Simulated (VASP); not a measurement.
# HfS2: excitons from the Bethe-Salpeter equation

What does the electron-hole attraction do to the spectrum of HfS2? The cell is of the CdI2 type, one of the forms listed for this formula. The start joins lattice constants measured in a paper with the fractional positions of a database entry.

Method: PBE; plane waves and PAW (Hf_sv_GW, S), in the first sound run; inputs show where later runs differ, in VASP 6.6.1.

Most raw output is cut from this account.

**1. Set-up**

It takes space group P-3m1 (No. 164, trigonal). The conventional cell has a = 3.635 Å, b = 3.635 Å, c = 5.850 Å, α = 90.00°, β = 90.00°, γ = 120.00°. Hf has 6 S at 2.51 Å nearest. Nearest to S lie 3 Hf at 2.51 Å. Farther neighbours and most contacts between anions are not listed.

**2. Relaxation**

The atoms are relaxed first inside the given cell, which is kept (ISIF = 2), since band edges depend on the positions.

INCAR

```
SYSTEM = HfS2
PREC = Accurate
ENCUT = 410
EDIFF = 1E-06
NELM = 100
ISMEAR = 0
SIGMA = 0.05
LREAL = .FALSE.
ALGO = Normal
GGA = PE
NBANDS = 18
LASPH = .TRUE.
LWAVE = .FALSE.
LCHARG = .FALSE.
KPAR = 8
IBRION = 2
NSW = 60
ISIF = 2
EDIFFG = -0.01
```

POSCAR

```
HfS2
1.0
    3.6350000000      0.0000000000      0.0000000000
   -1.8175000000      3.1480020000      0.0000000000
    0.0000000000      0.0000000000      5.8500000000
Hf S
1 2
Direct
    0.0000000000      0.0000000000      0.0000000000
    0.6666666700      0.3333333300      0.7639520500
    0.3333333300      0.6666666700      0.2360479500
```

KPOINTS

```
Automatic mesh
0
Gamma
7 7 4
0 0 0
```

Potentials, in the order of the species: Hf_sv_GW and S (PBE family, release 64).

On the command line:

```bash
> mpirun -np 8 vasp_std
```

Elapsed: 14 s, on 8 MPI ranks of AMD EPYC 7R43, shared host; peak memory 1.3 GiB.

The run keeps the 12 symmetry operations of its start, so it cannot find a distortion of lower symmetry.

The steps of the relaxation:

```tsv
step	energy less that of the first step (eV)	largest force (eV/Å)
1	0.0000	0.8140
2	-0.0439	0.3062
3	-0.0513	0.0068
```

The atoms that moved most (Å):

```tsv
atom	dx	dy	dz	length
S2	0.000	0.000	-0.063	0.063
S3	0.000	0.000	0.063	0.063
```

The relaxed structure:

```xyz
3
Lattice="3.6350 0.0000 0.0000 -1.8175 3.1480 0.0000 0.0000 0.0000 5.8500" Properties=species:S:1:pos:R:3 pbc="T T T"
Hf    0.0000    0.0000    0.0000
S     1.8175    1.0493    4.4062
S     0.0000    2.0987    1.4438
```

This step gave:

| Property | Result |
| --- | --- |
| free energy (TOTEN) | -25.68 eV |
| Fermi energy | 4.989 eV |
| pressure | 1.096 GPa |

At PBE, with these data sets, the largest force is down to 0.0068 eV/Å.

**3. Ground state**

This step: PBE; plane waves and PAW (Hf_sv_GW, S_GW) (VASP 6.6.1).

The orbitals come from a self-consistent PBE run with a tight EDIFF and a narrow smearing. KPOINTS_OPT adds the bands along a path, which shows whether the mesh holds the band edges.

INCAR

```
SYSTEM = HfS2
PREC = Accurate
ENCUT = 330
EDIFF = 1E-08
NELM = 100
ISMEAR = 0
SIGMA = 0.01
LREAL = .FALSE.
ALGO = Normal
GGA = PE
NBANDS = 18
LASPH = .TRUE.
LORBIT = 11
LWAVE = .TRUE.
LCHARG = .FALSE.
KPAR = 8
```

POSCAR

```
HfS2
1.0
    3.6350000000      0.0000000000      0.0000000000
   -1.8175000000      3.1480020000      0.0000000000
    0.0000000000      0.0000000000      5.8500000000
Hf S
1 2
Direct
    0.0000000000      0.0000000000      0.0000000000
    0.6666666700      0.3333333300      0.7531927089
    0.3333333300      0.6666666700      0.2468072911
```

KPOINTS

```
Automatic mesh
0
Gamma
6 6 4
0 0 0
```

KPOINTS_OPT

```
Line mode
12
Line-mode
Reciprocal
  0.00000000   0.00000000   0.00000000 GAMMA
  0.50000000   0.00000000   0.00000000 M

  0.50000000   0.00000000   0.00000000 M
  0.33333333   0.33333333   0.00000000 K

  0.33333333   0.33333333   0.00000000 K
  0.00000000   0.00000000   0.00000000 GAMMA

  0.00000000   0.00000000   0.00000000 GAMMA
  0.00000000   0.00000000   0.50000000 A

  0.00000000   0.00000000   0.50000000 A
  0.50000000   0.00000000   0.50000000 L

  0.50000000   0.00000000   0.50000000 L
  0.33333333   0.33333333   0.50000000 H

  0.33333333   0.33333333   0.50000000 H
  0.00000000   0.00000000   0.50000000 A

  0.50000000   0.00000000   0.50000000 L
  0.50000000   0.00000000   0.00000000 M

  0.33333333   0.33333333   0.00000000 K
  0.33333333   0.33333333   0.50000000 H
```

PAW data sets: Hf_sv_GW and S_GW (PBE family, release 64).

On the command line:

```bash
> mpirun -np 8 vasp_std
```

Run time: 12 s. Hardware: 8 MPI ranks; peak memory 1.2 GiB.

This step gave:

```
free energy (TOTEN)               : -25.66 eV
Fermi energy                      : 4.888 eV
pressure                          : 0.9842 GPa
least gap on mesh and path        : 0.9906 eV
least direct gap on mesh and path : 1.880 eV
```

The highest empty bands on the path are converged less tightly, to about 0.1 eV. Electronic bands along the path, in eV, zero at the valence-band top; v1 is the highest filled band, c1 the lowest empty one:

```tsv
point	v4	v3	v2	v1	c1	c2	c3	c4
Γ	-2.86	-0.15	-0.15	-0.01	1.89	1.89	2.51	5.28
0.45 of the way	-2.62	-2.50	-1.04	-0.40	1.60	2.98	3.25	5.24
M	-2.58	-2.54	-2.05	-1.42	1.13	3.93	3.96	6.18
0.55 of the way	-2.71	-2.37	-2.34	-1.74	2.13	3.60	3.72	5.51
K	-3.59	-2.23	-2.23	-1.71	2.48	3.60	3.60	5.55
0.55 of the way	-2.95	-2.44	-1.58	-0.51	2.08	2.59	3.69	4.87
Γ	-2.86	-0.15	-0.15	-0.01	1.89	1.89	2.51	5.28
0.45 of the way	-2.84	-0.78	-0.22	-0.22	1.87	1.87	2.68	5.46
A	-2.82	-1.91	-0.30	-0.30	1.84	1.84	2.77	5.74
0.45 of the way	-2.62	-2.15	-1.05	-0.93	1.53	3.03	3.66	4.81
L	-2.71	-2.42	-1.14	-0.93	0.99	3.91	4.00	5.63
0.55 of the way	-2.70	-2.55	-1.92	-1.33	1.87	3.63	3.70	5.41
H	-3.78	-2.29	-1.87	-1.87	2.68	3.24	3.24	6.16
0.45 of the way	-2.57	-2.08	-1.97	-0.94	2.35	2.39	3.98	5.08
A	-2.82	-1.91	-0.30	-0.30	1.84	1.84	2.77	5.74
jump to L	-2.71	-2.42	-1.14	-0.93	0.99	3.91	4.00	5.63
0.55 of the way	-2.62	-2.46	-1.52	-1.29	1.10	3.92	3.98	5.76
M	-2.58	-2.54	-2.05	-1.42	1.13	3.93	3.96	6.18
jump to K	-3.59	-2.23	-2.23	-1.71	2.48	3.60	3.60	5.55
0.45 of the way	-3.69	-2.07	-2.07	-1.94	2.57	3.43	3.43	5.80
H	-3.78	-2.29	-1.87	-1.87	2.68	3.24	3.24	6.16
```

Of the projections kept (Hf, S), the largest for each band there; the rest of the weight can lie on other orbitals:

```tsv
point	v4	v3	v2	v1	c1	c2	c3	c4
Γ	S 0.58	S 0.96	S 0.96	S 0.96	Hf 0.92	Hf 0.92	Hf 0.89	Hf 0.55
M	S 0.67	S 0.62	S 0.95	S 0.94	Hf 0.79	Hf 0.99	Hf 0.97	Hf 0.90
K	S 0.72	S 0.79	S 0.79	S 0.94	Hf 0.94	Hf 0.74	Hf 0.74	Hf 0.77
Γ	S 0.58	S 0.96	S 0.96	S 0.96	Hf 0.92	Hf 0.92	Hf 0.89	Hf 0.55
A	S 0.58	S 0.96	S 0.96	S 0.96	Hf 0.92	Hf 0.92	Hf 0.86	Hf 0.55
L	S 0.64	S 0.64	S 0.94	S 0.95	Hf 0.82	Hf 0.98	Hf 0.97	S 0.81
```

The cell has a gap of 0.991 eV on mesh and path. Spin-orbit coupling is left out, which can shift or reorder these edges.

**4. Empty bands**

ALGO = Exact makes the empty bands from the converged ground state in one step. LOPTICS writes the k-derivatives of the orbitals (WAVEDER), which give the long-wavelength limit of the screening.

INCAR

```
SYSTEM = HfS2
PREC = Accurate
ENCUT = 330
ISMEAR = 0
SIGMA = 0.01
LREAL = .FALSE.
GGA = PE
NBANDS = 160
LASPH = .TRUE.
ALGO = Exact
NELM = 1
LWAVE = .TRUE.
LCHARG = .FALSE.
LOPTICS = .TRUE.
NEDOS = 1000
CSHIFT = 0.1
```

POSCAR is that of step 3.

KPOINTS is that of step 3.

On the command line:

```bash
> mpirun -np 8 vasp_std
```

Run time: 12 s. Hardware: 8 MPI ranks; peak memory 1.2 GiB; 89 s of CPU time.

The gap is read at the computed k points alone, so it is an upper bound if they miss the band edges.

A gap read on the k-mesh alone can miss the band edges.

This step gave:

```yaml
gap_on_the_k_mesh: 0.9974 eV
least_direct_gap_on_the_k_mesh: 1.880 eV
```

WAVECAR now holds 160 bands for 24 electrons. Its independent-particle dielectric tensor has xx, yy, zz = 12.6, 12.6, 7.8 on this mesh, which isn't tested for convergence in mesh or bands and lacks local fields.

**5. G0W0**

This step: G0W0 on PBE; plane waves and PAW (Hf_sv_GW, S_GW) (VASP 6.6.1).

G0W0 keeps orbitals and screening fixed and shifts each of the lowest NBANDSGW levels once. LWAVE keeps the quasiparticle levels in WAVECAR, and the W files hold the screened interaction for the next step.

INCAR

```
SYSTEM = HfS2
PREC = Accurate
ENCUT = 330
ISMEAR = 0
SIGMA = 0.01
LREAL = .FALSE.
GGA = PE
NBANDS = 160
LASPH = .TRUE.
ALGO = EVGW0
NELMGW = 1
ENCUTGW = 100
NOMEGA = 48
PRECFOCK = Fast
NBANDSGW = 24
LWAVE = .TRUE.
LCHARG = .FALSE.
```

POSCAR is that of step 4.

KPOINTS is that of step 4.

On the command line:

```bash
> mpirun -np 8 vasp_std
```

Elapsed: 5.7 min, on 8 MPI ranks; peak memory 1.9 GiB.

This step gave:

```yaml
quasiparticle_gap_on_the_mesh: 2.046 eV
smallest_direct_quasiparticle_gap_on_the_mesh: 2.979 eV
gap_of_the_starting_orbitals_on_the_mesh: 0.9974 eV
```

GW takes the gap from 0.997 to 2.046 eV. Spin-orbit coupling is left out. The value holds for 160 bands, ENCUTGW = 100 eV and this mesh, and isn't shown to be converged in them. VASP warns that the automatic setting of its frequency mesh failed and advises more k points, so the value is in doubt.

**6. BSE, Tamm-Dancoff**

This step: BSE on G0W0 on PBE; plane waves and PAW (Hf_sv_GW, S_GW) (VASP 6.6.1).

The Bethe-Salpeter equation adds the screened attraction of electron and hole to the quasiparticle pairs; ANTIRES = 0 leaves out the coupling to antiresonant pairs.

INCAR

```
SYSTEM = HfS2
PREC = Accurate
ENCUT = 330
ISMEAR = 0
SIGMA = 0.01
LREAL = .FALSE.
GGA = PE
NBANDS = 160
LASPH = .TRUE.
ALGO = BSE
NBANDSO = 5
NBANDSV = 5
OMEGAMAX = 25
NEDOS = 1000
CSHIFT = 0.1
PRECFOCK = Fast
LWAVE = .FALSE.
LCHARG = .FALSE.
ENCUTGW = 100
ANTIRES = 0
```

POSCAR is that of step 5.

KPOINTS is that of step 5.

On the command line:

```bash
> mpirun -np 8 vasp_std
```

It took 32 s on 8 MPI ranks; peak memory 2.5 GiB.

This step gave:

```yaml
lowest_excitation: 2.688 eV
```

The imaginary dielectric function has structure finer than the step of the table below, so its rows give means over 1 eV, whole bins alone (the curve runs from 0 to 25 eV). Peaks (eV: height): xx 2.9: 42.2, 6.4: 14.1; zz 2.8: 4.83, 4.0: 6.79, 9.0: 5.14, 9.8: 6.17, 11.1: 12.0, 11.9: 14.9.

From 5 filled and 5 empty bands alone, without any pair above OMEGAMAX = 25 eV, so strength is missing wherever others contribute; lines are broadened by CSHIFT, which also makes the tail under the first line. Imaginary dielectric function against photon energy; means over each step:

```tsv
photon energy (eV)	xx	zz
1	0.180	0.0330
2	1.11	0.198
3	21.7	2.25
4	4.12	3.33
5	3.42	1.02
6	9.28	2.03
7	8.02	2.24
8	5.39	2.80
9	2.55	3.62
10	0.980	4.67
11	0.365	7.80
12	0.127	7.19
13	0.0378	0.317
14	0.0250	0.104
15	0.0182	0.0545
16	0.0139	0.0340
17	0.0109	0.0233
18	0.00881	0.0170
19	0.00722	0.0129
20	0.00600	0.0101
21	0.00506	0.00812
22	0.00431	0.00666
23	0.00370	0.00554
24	0.00321	0.00467
```

Some of the lowest 40 states alone, with states under 2.5 meV apart joined, scaled to the strongest line shown. Exciton lines, with heights relative to the strongest:

```tsv
position (eV)	lines merged	oscillator strength
2.688	2	11
2.728	2	0.0
2.734	1	0.0
2.758	1	6.0
2.779	2	0.0
2.798	1	0.0
2.805	3	0.0
2.821	2	0.5
2.836	1	4.2
2.864	1	0.0
2.892	2	0.9
2.905	2	100
2.915	1	0.3
2.996	3	73
3.100	4	3.4
3.112	4	0.0
3.117	2	1.2
3.125	1	0.0
3.128	2	0.0
```

The lowest excitation lies at 2.688 eV, -291 meV against the direct gap of these orbitals, a distance that this coarse mesh makes far too large. Peak heights aren't converged with the mesh, least of all at the onset.

**7. Without the electron-hole attraction**

This step: BSE on G0W0 on PBE, without the electron-hole attraction; plane waves and PAW (Hf_sv_GW, S_GW) (VASP 6.6.1).

LADDER = .FALSE. removes the attraction and keeps the local fields, which shows what the attraction does.

INCAR, as its differences from that of step 6:

```diff
@@ -20 +20,2 @@
 ANTIRES = 0
+LADDER = .FALSE.
```

POSCAR is that of step 6.

KPOINTS is that of step 6.

On the command line:

```bash
> mpirun -np 8 vasp_std
```

Wall time 23 s (8 MPI ranks); peak memory 2.1 GiB; 2.9 min of CPU time.

Numbers from this step:

```
lowest excitation : 2.979 eV
```

The imaginary dielectric function has structure finer than the step of the table below, so its rows give means over 1 eV, whole bins alone (the curve runs from 0 to 25 eV). Peaks (eV: height): xx 3.8: 38.6, 8.1: 10.7; zz 12.6: 52.5.

From 5 filled and 5 empty bands alone, without any pair above OMEGAMAX = 25 eV, so strength is missing wherever others contribute; lines are broadened by CSHIFT, which also makes the tail under the first line. Table of imaginary dielectric function by photon energy; means over each step:

```tsv
photon energy (eV)	xx	zz
1	0.0910	0.0195
2	0.331	0.0744
3	5.90	1.26
4	17.4	2.43
5	2.82	1.77
6	4.82	1.49
7	7.09	2.41
8	8.44	1.88
9	6.11	3.00
10	2.70	2.51
11	1.22	2.89
12	0.394	4.88
13	0.0688	12.6
14	0.0382	0.361
15	0.0261	0.119
16	0.0191	0.0606
17	0.0146	0.0372
18	0.0116	0.0252
19	0.00934	0.0182
20	0.00769	0.0138
21	0.00642	0.0108
22	0.00542	0.00863
23	0.00463	0.00707
24	0.00399	0.00588
```

The lowest excitation lies at 2.979 eV, +292 meV against the Tamm-Dancoff singlet. Peak heights aren't converged with the mesh, least of all at the onset.

**8. Independent quasiparticles**

This step: BSE on G0W0 on PBE, independent quasiparticles; plane waves and PAW (Hf_sv_GW, S_GW) (VASP 6.6.1).

With LADDER and LHARTREE off the pairs don't interact at all, so the lowest line must equal the direct gap.

INCAR, as its differences from that of step 7:

```diff
@@ -21 +21,2 @@
 LADDER = .FALSE.
+LHARTREE = .FALSE.
```

POSCAR is that of step 7.

KPOINTS is that of step 7.

On the command line:

```bash
> mpirun -np 8 vasp_std
```

Elapsed: 11 s, on 8 MPI ranks; peak memory 2.1 GiB; 82 s of CPU time.

The imaginary dielectric function has structure finer than the step of the table below, so its rows give means over 0.5 eV, whole bins alone (the curve runs from 0 to 25 eV). Peaks (eV: height): xx 3.75: 34.9, 8.01: 10.8; zz 3.00: 6.27, 4.30: 11.7, 6.68: 8.60, 7.43: 6.97, 8.06: 7.61, 8.83: 7.61.

From 5 filled and 5 empty bands alone, without any pair above OMEGAMAX = 25 eV, so strength is missing wherever others contribute; lines are broadened by CSHIFT, which also makes the tail under the first line. Table of imaginary dielectric function by photon energy; means over each step:

```tsv
photon energy (eV)	xx	zz
0.5	0.0439	0.0170
1.0	0.0986	0.0381
1.5	0.183	0.0706
2.0	0.352	0.140
2.5	0.865	0.456
3.0	5.57	3.66
3.5	26.8	2.96
4.0	14.4	4.35
4.5	3.69	5.96
5.0	2.49	2.70
5.5	3.37	1.97
6.0	5.49	3.65
6.5	7.16	6.58
7.0	8.56	5.98
7.5	7.52	6.15
8.0	9.11	6.95
8.5	5.52	5.50
9.0	4.80	5.84
9.5	3.75	4.27
10.0	1.77	2.89
10.5	1.33	2.70
11.0	0.783	1.02
11.5	0.543	0.719
12.0	0.367	0.438
12.5	0.0996	0.112
13.0	0.0563	0.0591
13.5	0.0421	0.0423
14.0	0.0336	0.0328
14.5	0.0278	0.0264
15.0	0.0234	0.0219
15.5	0.0201	0.0184
16.0	0.0174	0.0158
16.5	0.0153	0.0137
17.0	0.0134	0.0119
17.5	0.0120	0.0105
18.0	0.0107	0.00934
18.5	0.00961	0.00832
19.0	0.00866	0.00746
19.5	0.00786	0.00673
20.0	0.00716	0.00609
20.5	0.00653	0.00556
21.0	0.00600	0.00507
21.5	0.00552	0.00466
22.0	0.00506	0.00426
22.5	0.00470	0.00393
23.0	0.00436	0.00362
23.5	0.00404	0.00336
24.0	0.00376	0.00310
24.5	0.00350	0.00290
```

The lowest excitation lies at 2.979 eV, +291 meV against the Tamm-Dancoff singlet. Peak heights aren't converged with the mesh, least of all at the onset.

**9. Summary**

This step: BSE on G0W0 on PBE; plane waves and PAW (VASP 6.6.1).

Derived from the runs above.

Cost is wall time times ranks on a shared host, for this step alone, without the steps before it. Excitations by level:

```tsv
level	first excitation (eV)	cost (core minutes)
BSE, Tamm-Dancoff	2.688	4.27
without the electron-hole attraction	2.979	3.07
independent quasiparticles	2.979	1.44
```

**10. Summary of results**

| Quantity | Value |
| --- | --- |
| BSE, Tamm-Dancoff | lowest vertical excitation 2.688 eV; direct gap 2.979 eV |
| without the electron-hole attraction | lowest vertical excitation 2.979 eV; direct gap 2.979 eV |
| independent quasiparticles | lowest vertical excitation 2.979 eV; direct gap 2.979 eV |

**Reading.** The Bethe-Salpeter equation puts the lowest vertical singlet excitation at 2.688 eV, 0.29 eV below the direct gap of 2.979 eV; the states within 10 meV of it carry 11 % of the strength of the strongest such group among the lowest 40 states. The attraction moves the centre of weight of eps2 xx over the computed range by -0.91 eV against the run without the attraction, a shift that holds the same mesh error. The binding energy was not obtained: in a well-screened crystal the exciton spreads over many cells, and on this mesh its distance from the gap is set by the mesh and is far too large. On such a mesh the heights of single peaks aren't converged either. Bands, response cutoff and mesh of the GW step weren't tested in this session. Only vertical pairs enter; the least gap on the mesh is indirect, 2.046 eV, and its phonon-assisted absorption is absent. Only the bands set by NBANDSO and NBANDSV form pairs, and any pair above OMEGAMAX = 25 eV is dropped, so the spectrum is that of this window; the window can cut degenerate bands, and the ratio of directions in the curves is that of the window, not of the crystal. VASP warned in the GW step that its automatic frequency mesh may not suit quasiparticle energies. Spin-orbit coupling is left out; with Hf in the cell it can split or shift band edges, by an amount that depends on which atoms form them and isn't tested here. Not tabulated here, as repeats of values shown or as unfit to read for their mesh, reference level or band range: gaps (relaxation); eps2 curves (empty bands); eps1 curves and static values (BSE, empty bands, independent quasiparticles, without the electron-hole attraction); exciton binding energies (BSE); line lists of runs without attraction (independent quasiparticles, without the electron-hole attraction).

**A fault in the set-up: too few frequencies**

The log of the run of step 5 holds a warning that should have been acted on:

```text
 -----------------------------------------------------------------------------
|                                                                             |
|           W    W    AA    RRRRR   N    N  II  N    N   GGGG   !!!           |
|           W    W   A  A   R    R  NN   N  II  NN   N  G    G  !!!           |
|           W    W  A    A  R    R  N N  N  II  N N  N  G       !!!           |
|           W WW W  AAAAAA  RRRRR   N  N N  II  N  N N  G  GGG   !            |
|           WW  WW  A    A  R   R   N   NN  II  N   NN  G    G                |
|           W    W  A    A  R    R  N    N  II  N    N   GGGG   !!!           |
|                                                                             |
|     Automatic setting of frequency mesh for GW failed. Frequency mesh       |
|     properly not suitable for determining QP energies. Consider             |
|     increasing number of kpoints.                                           |
|                                                                             |
 -----------------------------------------------------------------------------
```

With NOMEGA = 48 and the range left to VASP, the grid reaches 353 eV, and near 10 eV its points lie 0.79 eV apart. Its first step, 0.93 eV, is too large beside a starting gap of 1.00 eV. The warning suggests more k points, but the grid itself can be refined on the same mesh. A coarse grid also brings a wide broadening, because the default CSHIFT goes as OMEGAMAX/NOMEGA, and that shifts the quasiparticle levels.

The cure is more frequencies, with the end of the grid's dense part (OMEGAMAX) set by hand. CSHIFT is fixed as well, or the broadening would change with every grid. After a fresh ground state and empty bands, the GW step runs with these changes:

```diff
-NOMEGA = 48
+NOMEGA = 384
+MAXMEM = 1400
+OMEGAMAX = 30
+CSHIFT = 0.2
```

MAXMEM only caps each rank's memory. One finer run alone wouldn't show convergence, so it is part of a series:

| run | NOMEGA | OMEGAMAX (eV) | CSHIFT (eV) | spacing near 10 eV (eV) | grid warning | gap (eV) | wall time |
| --- | --- | --- | --- | --- | --- | --- | --- |
| first run | 48 | default | default | 0.79 | yes | 2.046 | 5.7 min |
| the same again | 48 | default | default | 0.79 | yes | 2.046 | 5.8 min |
| test | 192 | 30 | 0.4 | 0.31 | no | 1.854 | 5 min |
| test | 192 | 30 | 0.2 | 0.31 | no | 1.833 | 5.1 min |
| rerun | 384 | 30 | 0.2 | 0.15 | no | 1.832 | 5.7 min |

Doubling the grid from 192 to 384 points moves the gap by 1 meV, and the warning is gone. Halving the broadening from 0.4 to 0.2 eV moves it by 21 meV. The rerun is thus converged in the frequency integration to about 0.02 eV. The first run was on 8 MPI ranks of AMD EPYC 7R43 (Zen 3), shared host. The new runs used another build of VASP 6.6.1, on 16 MPI ranks of AMD EPYC (Zen 3) in a virtual machine, shared host.

The Bethe-Salpeter steps read the quasiparticle levels and the screening, so they were run again on the new ones:

| step | lowest excitation, first (eV) | rerun (eV) | below the direct gap, first (eV) | below it, rerun (eV) | wall time |
| --- | --- | --- | --- | --- | --- |
| BSE, Tamm-Dancoff | 2.688 | 2.491 | 0.291 | 0.257 | 32 s → 21 s |
| without the electron-hole attraction | 2.979 | 2.748 | 0.000 | 0.000 | 23 s → 17 s |
| independent quasiparticles | 2.979 | 2.748 | 0.000 | 0.000 | 11 s → 9.2 s |

The quasiparticle gap on this mesh is 1.83 eV, not 2.05 eV: the first grid put it 0.21 eV (12 %) too high. The GW correction to the starting gap is +0.83 eV in place of +1.05 eV. The smallest direct gap goes from 2.98 to 2.75 eV. Anything else that rests on VASP's first quasiparticle levels still carries the first grid's error. Convergence in the bands, the response cutoff and the k mesh is a separate matter, which this test doesn't settle.

[Lines on the potential files, build, host, timing and source positions are cut from VASP's logs without a mark.]

[Logs are printed without paths, hosts, clocks, repeated set-up lines and the standing remarks that a program may print on its own settings, such as how far it seeks lower states.]

[Hosts, paths, dates, database ids (printed as entryN), source tags and the programs' standing remarks are cut or masked in the printed files.]

[Pressures printed for these runs are not shown converged in the cutoff: they can be off by several GPa and have the wrong sign.]

[In band tables of VASP the shares of atoms and orbitals are scaled to a sum of 1 inside the atoms' spheres.]
